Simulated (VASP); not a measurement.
# Pr2B (Fm-3m) in VASP: relaxation of cell and atoms with PBE

Aim: the relaxation of cell and atoms of Pr2B with PBE.

Everything below comes from runs of VASP 6.6.1. Logs are shortened: lines on timing, memory, paths and dates and some standing lists are left out, and cuts for length are marked.

## 1. The cell of the first run

The structure is cubic, space group Fm-3m (No. 225). The conventional cell has a = 6.432 Å, b = 6.432 Å, c = 6.432 Å, α = 90.00°, β = 90.00°, γ = 90.00°. Pr (site symmetry -43m) has 4 B at 2.79 Å and 6 Pr at 3.22 Å within 3.7 Å. B (site symmetry m-3m) has 8 Pr at 2.79 Å within 3.7 Å.

The cell was generated, and may not be a known phase.

## 2. Relaxation of cell and atoms, PBE

File INCAR:

```
SYSTEM = Pr2B
  PREC = Accurate
  ENCUT = 600
  EDIFF = 1E-7
  ISMEAR = 0
  SIGMA = 0.2
  LREAL = .False.
  LASPH = .True.
  NELM = 200
  ALGO = Normal
  ISIF = 3
  LWAVE = .False.
  LCHARG = .False.
  GGA = PE
  IBRION = 2
  NSW = 36
  EDIFFG = -0.08
  GGA_COMPAT = .False.
  NELMIN = 4
  LMAXMIX = 6
```

File KPOINTS:

```
Automatic mesh
0
Gamma
  5 5 5
  0 0 0
```

File POSCAR:

```
Pr2B
1.0
    0.0000000000      3.2159725600      3.2159725600
    3.2159725600      0.0000000000      3.2159725600
    3.2159725600      3.2159725600      0.0000000000
Pr B
2 1
Direct
    0.7500000000      0.7500000000      0.7500000000
    0.2500000000      0.2500000000      0.2500000000
    0.0000000000      0.0000000000      0.0000000000
```

Potentials or basis: VASP PAW PBE potentials, release 64 (Pr, B).

The run is started by

```
> cat potpaw_PBE.64/Pr/POTCAR potpaw_PBE.64/B/POTCAR > POTCAR
> mpirun -np 1 vasp_std > vasp.out
```

OUTCAR:

```text
SYSTEM = Pr2B
   PREC = Accurate
   ENCUT = 600
   EDIFF = 1E-7
   ISMEAR = 0
   LREAL = .False.
   LASPH = .True.
   NELM = 200
   ISIF = 3
   GGA = PE
   IBRION = 2
   NSW = 36
   EDIFFG = -0.08
   NELMIN = 4

 ion  position               nearest neighbor table
   1  0.750  0.750  0.750-   3 2.79   3 2.79   3 2.79   3 2.79   2 3.22   2 3.22   2 3.22   2 3.22
                             2 3.22   2 3.22
   2  0.250  0.250  0.250-   3 2.79   3 2.79   3 2.79   3 2.79   1 3.22   1 3.22   1 3.22   1 3.22
                             1 3.22   1 3.22
   3  0.000  0.000  0.000-   1 2.79   1 2.79   1 2.79   2 2.79   2 2.79   2 2.79   2 2.79   1 2.79

  LATTYP: Found a face centered cubic cell.
 ALAT       =     6.4319451200

  Lattice vectors:

 A1 = (   0.0000000000,   3.2159725600,   3.2159725600)
 A2 = (   3.2159725600,   0.0000000000,   3.2159725600)
 A3 = (   3.2159725600,   3.2159725600,   0.0000000000)

Analysis of symmetry for initial positions (statically):
=====================================================================
 Subroutine PRICEL returns:
 Original cell was already a primitive cell.

 Routine SETGRP: Setting up the symmetry group for a
 face centered cubic supercell.

 Subroutine GETGRP returns: Found 48 space group operations
 (whereof 48 operations were pure point group operations)
 out of a pool of 48 trial point group operations.

The static configuration has the point symmetry O_h .

Analysis of symmetry for dynamics (positions and initial velocities):
=====================================================================
 Subroutine PRICEL returns:
 Original cell was already a primitive cell.

 Routine SETGRP: Setting up the symmetry group for a
 face centered cubic supercell.

 Subroutine GETGRP returns: Found 48 space group operations
 (whereof 48 operations were pure point group operations)
 out of a pool of 48 trial point group operations.

The dynamic configuration has the point symmetry O_h .

[... 141 lines left out ...]
  -------------------------------------------------------------------------------------
  Total       -2.9693460     -2.9693460     -2.9693460     -0.0000000      0.0000000     -0.0000000
  in kB      -71.5161934    -71.5161934    -71.5161934     -0.0000000      0.0000000     -0.0000000
  external PRESSURE =     -71.5161934 kB  Pullay stress =       0.0000000 kB

 VOLUME and BASIS-vectors are now :
 -----------------------------------------------------------------------------
  energy-cutoff  :      600.00
  volume of cell :       66.52
      direct lattice vectors                 reciprocal lattice vectors
     0.000000000  3.215972560  3.215972560    -0.155473963  0.155473963  0.155473963
     3.215972560  0.000000000  3.215972560     0.155473963 -0.155473963  0.155473963
     3.215972560  3.215972560  0.000000000     0.155473963  0.155473963 -0.155473963

 POSITION                                       TOTAL-FORCE (eV/Angst)
 -----------------------------------------------------------------------------------
      4.82396      4.82396      4.82396         0.000000      0.000000      0.000000
      1.60799      1.60799      1.60799         0.000000     -0.000000     -0.000000
      0.00000      0.00000      0.00000        -0.000000     -0.000000     -0.000000
 -----------------------------------------------------------------------------------
    total drift:                                0.000000      0.000000      0.000000

  FREE ENERGIE OF THE ION-ELECTRON SYSTEM (eV)
  ---------------------------------------------------
  free  energy   TOTEN  =       -17.0480417470 eV

  energy  without entropy=      -16.7306266351  energy(sigma->0) =      -16.88933419

--------------------------------------- Ionic step        2  -------------------------------------------

 number of electron      29.0000002 magnetization

 Free energy of the ion-electron system (eV)
  ---------------------------------------------------
  ext. energy  EPLUGINS =         0.00000000
  ---------------------------------------------------
  free energy    TOTEN  =       -17.27651151 eV

  energy without entropy =      -17.04482735  energy(sigma->0) =      -17.16066943

 E-fermi :   8.2377     XC(G=0): -11.5115

 val. band max:        8.2218420770   @ k =   0.2000   0.2000   0.0000
 cond. band min:       8.3004115253   @ k =  -0.4000   0.2000   0.0000
 fundamental gap:      0.0785694483
 Fermi energy:         8.2377109628

 k-point     1 :       0.0000    0.0000    0.0000
  band No.  band energies     occupation
      1     -27.7485      2.00000
      2     -26.6674      2.00000
      3     -10.1816      2.00000
      4     -10.1816      2.00000
      5     -10.1816      2.00000
      6      -8.3714      2.00000
[... 187 lines left out ...]
      5      -9.8198      2.00000
      6      -9.1057      2.00000
[... 10 lines left out ...]
     17       8.5241      0.04289
     18       8.6436      0.00411

------------------------ aborting loop because EDIFF is reached ----------------------------------------

  FORCE on cell =-STRESS in cart. coord.  units (eV):
  Direction    XX          YY          ZZ          XY          YZ          ZX
  --------------------------------------------------------------------------------------
  -------------------------------------------------------------------------------------
  Total       -0.0020206     -0.0020206     -0.0020206     -0.0000000      0.0000000      0.0000000
  in kB       -0.0563586     -0.0563586     -0.0563586     -0.0000000      0.0000000      0.0000000
  external PRESSURE =      -0.0563586 kB  Pullay stress =       0.0000000 kB

 VOLUME and BASIS-vectors are now :
 -----------------------------------------------------------------------------
  energy-cutoff  :      600.00
  volume of cell :       57.44
      direct lattice vectors                 reciprocal lattice vectors
     0.000000000  3.062410800  3.062410800    -0.163270062  0.163270062  0.163270062
     3.062410800  0.000000000  3.062410800     0.163270062 -0.163270062  0.163270062
     3.062410800  3.062410800 -0.000000000     0.163270062  0.163270062 -0.163270062

 POSITION                                       TOTAL-FORCE (eV/Angst)
 -----------------------------------------------------------------------------------
      4.59362      4.59362      4.59362         0.000000      0.000000      0.000000
      1.53121      1.53121      1.53121        -0.000000      0.000000     -0.000000
      6.12482      6.12482      6.12482         0.000000     -0.000000      0.000000
 -----------------------------------------------------------------------------------
    total drift:                                0.000000      0.000000      0.000000

  FREE ENERGIE OF THE ION-ELECTRON SYSTEM (eV)
  ---------------------------------------------------
  free  energy   TOTEN  =       -17.2765115080 eV

  energy  without entropy=      -17.0448273549  energy(sigma->0) =      -17.16066943

 reached required accuracy - stopping structural energy minimisation
```

OSZICAR:

```text
N       E                     dE             d eps       ncg     rms          rms(c)
DAV:   1     0.359575066803E+03    0.35958E+03   -0.11758E+04   368   0.364E+03
DAV:   2     0.536286055624E+02   -0.30595E+03   -0.30214E+03   616   0.575E+02
DAV:   3    -0.179897664710E+02   -0.71618E+02   -0.70449E+02   680   0.333E+02
[... 289 lines left out ...]
DAV:  91    -0.172765111019E+02   -0.11952E-06   -0.11864E-06   216   0.302E-03    0.166E-03
DAV:  92    -0.172765112094E+02   -0.10750E-06   -0.11076E-06   216   0.282E-03    0.171E-03
DAV:  93    -0.172765113135E+02   -0.10413E-06   -0.10455E-06   216   0.279E-03    0.166E-03
DAV:  94    -0.172765114139E+02   -0.10034E-06   -0.99543E-07   216   0.259E-03    0.162E-03
DAV:  95    -0.172765115080E+02   -0.94066E-07   -0.94553E-07   216   0.295E-03
   2 F= -.17276512E+02 E0= -.17160669E+02  d E =-.228470E+00
```

CONTCAR:

```text
Pr2B
   1.00000000000000
     0.0000000000000000    3.0624108003884682    3.0624108003884682
     3.0624108003884682    0.0000000000000000    3.0624108003884682
     3.0624108003884682    3.0624108003884682   -0.0000000000000000
  Pr              B
     2     1
Direct
     0.7500000000000000    0.7500000000000000    0.7500000000000000
     0.2500000000000000    0.2500000000000000    0.2500000000000000
     1.0000000000000000    1.0000000000000000    1.0000000000000000

  0.00000000E+00  0.00000000E+00  0.00000000E+00
  0.00000000E+00  0.00000000E+00  0.00000000E+00
  0.00000000E+00  0.00000000E+00  0.00000000E+00
```

Wall time 8.8 min (1 thread of Intel Xeon (Emerald Rapids), shared host); peak memory 0.22 GiB.

What came out:

* Free energy: -17.2765 eV
* Relaxed volume: 19.15 Å³/atom
* Relaxed cell: a = 4.331 Å, b = 4.331 Å, c = 4.331 Å, α = 60.00°, β = 60.00°, γ = 60.00°
* Space group after relaxing (to 0.1 Å): Fm-3m (No. 225)
* Energy gained by relaxing: 76.2 meV/atom
* Ionic steps: 2
* Pressure after relaxing: 0.0 GPa
* Band gap on the k mesh: zero (an odd number of electrons rules out a gap without spin polarisation)

The path:
```
step  energy change (eV)  largest force (eV/Å)  pressure (GPa)  volume (Å³)
   1              0.0000                0.0000           -7.15        66.52
   2             -0.2285                0.0000           -0.01        57.44
```

Final structure:
```yaml
crystal:
  lattice:
    - [0.00000, 3.06241, 3.06241]
    - [3.06241, 0.00000, 3.06241]
    - [3.06241, 3.06241, 0.00000]
  atoms:
    - { symbol: Pr, position: [0.75000, 0.75000, 0.75000] }
    - { symbol: Pr, position: [0.25000, 0.25000, 0.25000] }
    - { symbol: B, position: [0.00000, 0.00000, 0.00000] }
```

Levels at points of the mesh, in eV from the Fermi level:
```tsv
k point	band 10	band 11	band 12	band 13	band 14	band 15	band 16	band 17	band 18
(0.00, 0.00, 0.00)	-3.32	-3.32	-3.32	-1.22	-1.22	-0.62	0.22	0.22	0.22
```

Caveat: the highest band isn't always empty, so the run may have too few bands; spin-orbit coupling is left out, which moves the levels of the heavy elements; semilocal functionals describe open f shells poorly, which spoils levels, moments and volumes. Spin polarisation is off, so any magnetic state and its effect on volume and gap are missing.

The gap in the log of VASP goes by the Fermi energy; the results here count the filled bands.

Refining the calculation:

The output of the VASP run above holds a warning:

```
Your highest band is occupied at some k-points! Unless you are
performing a calculation for an insulator or semiconductor, without
unoccupied bands, you have included TOO FEW BANDS!! Please increase
the parameter NBANDS in file INCAR to ensure that the highest band
is unoccupied at all k-points. It is always recommended to include
a few unoccupied bands to accelerate the convergence of
molecular-dynamics runs (even for insulators or semiconductors),
since the presence of unoccupied bands improves wavefunction
prediction and helps to suppress 'band-crossings'.
```

With 18 bands the highest one wasn't always empty. A run without an empty band can't tell whether further states should be occupied, and if they should, its results are off.

The run was repeated with this line in the INCAR, all else as before:

```
NBANDS = 26
```

The warning no longer appears.

|  | first run | second run |
| --- | --- | --- |
| energy per atom, σ → 0 (eV) | -5.7202 | -5.7187 |
| relaxed volume per atom (Å³) | 19.15 | 19.21 |
| relaxed length of the first cell vector (Å) | 4.331 | 4.336 |

Here the values hardly move, which could only be known by checking.

Both runs used VASP 6.6.1, the later one in a build with local bug fixes. The second took 96 s on one core of an Intel Xeon Platinum 8259CL, on a shared host.
